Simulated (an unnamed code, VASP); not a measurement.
**Cross-check of W2N between VASP and the unnamed code**

Wanted: the spread between two codes on one cell, functional and k mesh. The cell is taken from a series of runs on this material, whose earlier steps may have relaxed, scaled, displaced or heated it; both programs get it as it stands.

Main program and level: unnamed code; plane waves, with VASP 6.6.1 beside it; PBEsol.

### 1. The structure

The cell holds 6 atoms: 2 N and 4 W. Its edges and angles: a = 2.757 Å, b = 4.796 Å, c = 29.744 Å, α = 90.0°, β = 90.0°, γ = 90.0°. It derives from W2N. Vacuum lies along c.

### 2. The unnamed code: zone-centre phonons, PBEsol

The unnamed code runs on its default PAW (the set named soft_2) files.

Second derivatives magnify differences that forces hide, and they need a tight electronic threshold.

File input.yaml:

```yaml
crystal:
  lattice:
    - [2.7565822388, 0.0, 0.0]
    - [0.0, 4.7963069179, 0.0]
    - [0.0, 0.0, 29.7441607826]
  atoms:
    - { symbol: "N", position: [0.5, 0.522697905, 0.335875408] }
    - { symbol: "N", position: [0.0, -0.022697905, 0.336525476] }
    - { symbol: W, position: [0.0, 0.3335637804, 0.3815969437] }
    - { symbol: W, position: [0.5, 0.8300831569, 0.3865082691] }
    - { symbol: W, position: [0.5, 0.1664362196, 0.2908039403] }
    - { symbol: W, position: [1.0, 0.6699168431, 0.2858926149] }
  periodic: [true, true, false]
kpoints:
  mp_grid: { grid: [14, 8, 1] }
hamiltonian:
  xc: pbesol
scf:
  occupations: { method: methfessel_paxton, width: 0.15 }
output:
  eigenvalues: true
phonons:
  method: dfpt
```

On the command line:

```sh
$ dft run input.yaml --threads 8 --pin off --max-ram 14336MiB --backend cpu --events-out ev --progress --plain --runs-dir out
```

Numbers of over 12 decimals in the logs are rounded to 6 here.

The log of the run:

```text
Warning: crystal.symmetry: narrowed to the stabiliser of the run's FFT grids — unitary ops 4 → 2. A phonons.method: dfpt run fills in the rows of the dynamical matrix that it does not solve by its symmetry operations, which is exact only for operations that map its FFT grids onto themselves: filled in by any other, the frequencies could depend on the order in which like atoms are typed, or, by more than the grids' own error, on where the crystal sits among the grids' points. Excluded: 2 operations. The run can therefore solve more perturbations, solve them on more k-points, or both, and cost more. [rest of the remark cut]
Engine: dft, aarch64-unknown-linux-gnu
Pseudopotentials: kind: paw
Pseudopotential: N, paw, valence charge 5, recommended cutoff 420 eV (normal), N.paw
Pseudopotential: W, paw, valence charge 14, recommended cutoff 420 eV (normal), W.paw
Functional definition: PBEsol
  exchange = pbesol_x
  correlation = pbesol_c
Crystal: 6 atoms, lattice volume = 393.260 Å³
Basis set: ecut = 420 eV, 7695 PW (Γ), exchange–correlation on 40×72×400 points (8 copies of the dense FFT grid, shifted against one another)
Bands: 40, of which v1, the nominal top of the filled ones, is band 33 counted from 1 (32 counted from 0)
Symmetry: 4 space group operations
k-points: 40 of 112 (irreducible under 2 space group operations, time reversal used)
Non-local potential: N, projectors of the file, l = 0: 2, l = 1: 2, l = 2: 1
Non-local potential: W, projectors of the file, l = 0: 3, l = 1: 2, l = 2: 2, l = 3: 1
PAW form: soft (Blöchl's): semilocal exchange-correlation on the pseudo side does not see the compensation charge
PAW frozen core: N, regenerated for the run's functional, and the local potential with it (the file was generated under x = pbe(κ = 0.804, μ = 0.219515), c = pbe(β = 0.066725))
PAW frozen core: W, regenerated for the run's functional, and the local potential with it (the file was generated under x = pbe(κ = 0.804, μ = 0.219515), c = pbe(β = 0.066725))
PAW one-centre angular grid: N, 110 points (default); XC on 64 Gauss nodes
PAW one-centre angular grid: W, 590 points (default); XC on 64 Gauss nodes
Initial density: superposition of atomic densities (neutral atoms: chi_scale 0, normalization atom), corrected by the library's trained network
Initial wavefunctions: pseudopotential atomic-orbital guess
Functional: x = pbesol(κ = 0.804, μ = 0.123457), c = pbesol(β = 0.046)
SCF iter   1: F=—  HF=-41777.939339 eV  |F-HF|=—  |Δ(HF+E_count)|=         —  Δρ=1.21e-2  dr2=9.09e-1  ethr=1.77e-3  ⟨swp⟩=12.4  Hψ=11577  notcnv=0
preconditioner: auto → LDOS  [metal: Δε(μ)=0.040 eV  Ē_g=7.005 eV  σ=0.150 eV  W_gap=0.22  n_scr=48 (ndim 8)  ℏωp=10.9 eV  f_vac=0.747  D(μ)=2.94/eV (n_scr^D=10)  β→1.0]
SCF iter   2: F=—  HF=-41777.849202 eV  |F-HF|=—  |Δ(HF+E_count)|=   9.01e-2  S|Δr|=    0.00e0  Δρ=7.35e-3  dr2=2.93e-1  ethr=1.38e-3  ⟨swp⟩=3.1  Hψ=3447  notcnv=0  defer=49
SCF iter   3: F=—  HF=-41777.802364 eV  |F-HF|=—  |Δ(HF+E_count)|=   4.68e-2  S|Δr|=    0.00e0  Δρ=1.34e-3  dr2=1.91e-2  ethr=4.45e-4  ⟨swp⟩=3.3  Hψ=3192  notcnv=0  defer=49
SCF iter   4: F=—  HF=-41777.798856 eV  |F-HF|=—  |Δ(HF+E_count)|=   3.51e-3  S|Δr|=    0.00e0  Δρ=2.77e-4  dr2=7.41e-4  ethr=2.90e-5  ⟨swp⟩=3.7  Hψ=3517  notcnv=0  defer=47
SCF iter   5: F=—  HF=-41777.798940 eV  |F-HF|=—  |Δ(HF+E_count)|=   8.35e-5  S|Δr|=    0.00e0  Δρ=1.09e-4  dr2=1.35e-4  ethr=1.12e-6  ⟨swp⟩=3.4  Hψ=3689  notcnv=0  defer=47
SCF iter   6: F=—  HF=-41777.798936 eV  |F-HF|=—  |Δ(HF+E_count)|=   3.30e-6  S|Δr|=    0.00e0  Δρ=4.31e-5  dr2=1.19e-5  ethr=2.05e-7  ⟨swp⟩=3.6  Hψ=3701  notcnv=0  defer=47
SCF iter   7: F=—  HF=-41777.798938 eV  |F-HF|=—  |Δ(HF+E_count)|=   1.58e-6  S|Δr|=    0.00e0  Δρ=1.46e-5  dr2=1.14e-6  ethr=1.80e-8  ⟨swp⟩=3.7  Hψ=3739  notcnv=0  defer=47
SCF iter   8: F=—  HF=-41777.798723 eV  |F-HF|=—  |Δ(HF+E_count)|=   2.15e-4  S|Δr|=    0.00e0  Δρ=4.88e-6  dr2=1.45e-7  ethr=1.72e-9  ⟨swp⟩=3.9  Hψ=3962  notcnv=0  defer=46
SCF iter   9: F=—  HF=-41777.798724 eV  |F-HF|=—  |Δ(HF+E_count)|=   1.96e-7  S|Δr|=    0.00e0  Δρ=1.28e-6  dr2=1.16e-8  ethr=2.19e-10  ⟨swp⟩=3.9  Hψ=3916  notcnv=0  defer=46
SCF iter  10: F=—  HF=-41777.798724 eV  |F-HF|=—  |Δ(HF+E_count)|=   3.71e-8  S|Δr|=    0.00e0  Δρ=4.15e-7  dr2=7.90e-10  ethr=1.76e-11  ⟨swp⟩=3.9  Hψ=3594  notcnv=0  defer=46
SCF iter  11: F=—  HF=-41777.798724 eV  |F-HF|=—  |Δ(HF+E_count)|=   9.33e-9  S|Δr|=    0.00e0  Δρ=1.32e-7  dr2=1.07e-10  ethr=1.20e-12  ⟨swp⟩=4.3  Hψ=4106  notcnv=0  defer=46
SCF iter  12: F=—  HF=-41777.798724 eV  |F-HF|=—  |Δ(HF+E_count)|=  5.53e-10  S|Δr|=    0.00e0  Δρ=4.53e-8  dr2=1.29e-11  ethr=1.00e-12  ⟨swp⟩=22.8  Hψ=16292  notcnv=0
SCF iter  13: F=-41777.798724 eV  HF=-41777.798724 eV  |F-HF|=7.28e-12  |Δ(HF+E_count)|=  1.02e-10  S|Δr|=    0.00e0  Δρ=1.67e-8  dr2=1.57e-12  ethr=1.00e-12  ⟨swp⟩=11.1  Hψ=10886  notcnv=0
SCF 1 converged in 13 iterations: F = -41777.798724 eV  dr2 = 1.57e-12
  greatest PAW one-centre occupation: 1.000 electrons in one spin orbital (limit 2), on the W atom at site 5 (counted from 0), in its partial waves of l = 0
DFPT response loops at Γ: preconditioner auto → none (partly filled bands, converged f_vac=0.745); β = 0.50; Broyden in place of MSR1
SCF converged after 13 iterations
Stability not checked: this state was not tested for a lower state beside it, because cold or Methfessel-Paxton smearing, or corrected tetrahedra, fill the levels in a way that the test cannot read (fill_not_monotonic; see scf.lower_state_search)
Free energy (F): -41777.798724 eV
Harris-Foulkes:  -41777.798724 eV  (|F-HF|=7.28e-12)
Internal energy: -41777.802353 eV  (E = F + TS)
E sigma→0 (E₀):  -41777.799631 eV
Entropy (-TS):   0.003630 eV (0.605 meV/atom)
Fermi energy:    -5.466408 eV
Step filling:    the computed levels leave a gap of 0.0166 eV = 0.1 smearing widths at the electron count; against every level under it full and every level over it empty, smearing changes F+E_penalty+E_count by -0.109 meV and its σ→0 estimate by -1.017 meV
--- Per-component energies (eV) ---
  E_band       = -2074.186303
  E_kinetic    = 2064.390087
  E_local      = -176610.388627  (includes V_loc(G=0)·N_el)
  E_nonlocal   = 105.499383
  E_hartree    = 87007.760827
  E_xc         = -1176.117235
  E_vxc        = -1101.587682  (∫ρ·V_xc dr)
  E_paw        = -33989.785407  (= ΣΔE_a)
  E_vpaw       = -547.621020  (= ΣTr[D̂ρ^β])
  E_aug_tail   = -0.000038  (compensation charges beyond the density's cutoff)
  E_ewald      = 80819.895290
  E_core_change = 0.943366  (= ΣΔE_core)
  E_smearing   = 0.003630  (= −TS)
  E_closure    = 0.000000  (closes the sum)
  Σ components = -41777.798724   (vs F -41777.798724, Δ=0.00e0)
--- Band table (eV; the first three rows and the last of 40) ---
  k-point 0: bands = [... 29 lower, -6.5909, -6.5554, -6.4081, -6.1222, -5.4013, -4.9135, -4.5960, -4.1079, ... 3 higher]
  k-point 1: bands = [... 29 lower, -6.7567, -6.3515, -6.2578, -6.0873, -5.7227, -5.0180, -4.6723, -4.1398, ... 3 higher]
  k-point 2: bands = [... 29 lower, -6.5921, -6.4602, -6.3856, -5.9421, -5.8154, -5.1916, -4.7023, -4.2876, ... 3 higher]
  k-point 39: bands = [... 29 lower, -6.2204, -5.3653, -5.3653, -4.4992, -4.4992, -3.7452, -3.7452, -2.7947, ... 3 higher]
--- Phonons (Γ-DFPT): 18 representative perturbations + reference, on 40 of 112 k-points (Σ response iterations 83) ---
  ASR residual: 5.588e-5 → 0.000e0 eV/Å²; symmetrization residual: 8.754e-6 eV/Å²
  The last average, over the group as it would stand without the narrowing to the FFT grids, took up to 1.629e-5 eV/Å² of the zone centre's force constants
  ASR residual per site (eV/Å²): 2.09e-5 4.41e-5 5.59e-5 1.65e-5 4.66e-5 1.23e-5
  Γ frequencies (cm⁻¹): 0.00 0.00 0.00 84.69 92.87 96.75 136.64 141.97 153.50 161.02 194.26 204.90 341.22 360.31 399.32 521.62 594.92 616.71
  non-analytic LO–TO correction: not included (Born effective charges unavailable; polar crystals: no LO–TO splitting at Γ)
```

Run time: 3.5 min. Hardware: 8 threads of Arm Neoverse V2, shared host.

(Part 1 of 3 ends here.)

[Lines on the potential files, build, host, timing and source positions are cut from VASP's logs without a mark.]

[Logs are printed without paths, hosts, clocks, repeated set-up lines and the standing remarks that a program may print on its own settings, such as how far it seeks lower states.]

[Hosts, paths, dates, database ids (printed as entryN), source tags and the programs' standing remarks are cut or masked in the printed files.]

[VASP runs that did not converge can be left out without a line of their own.]
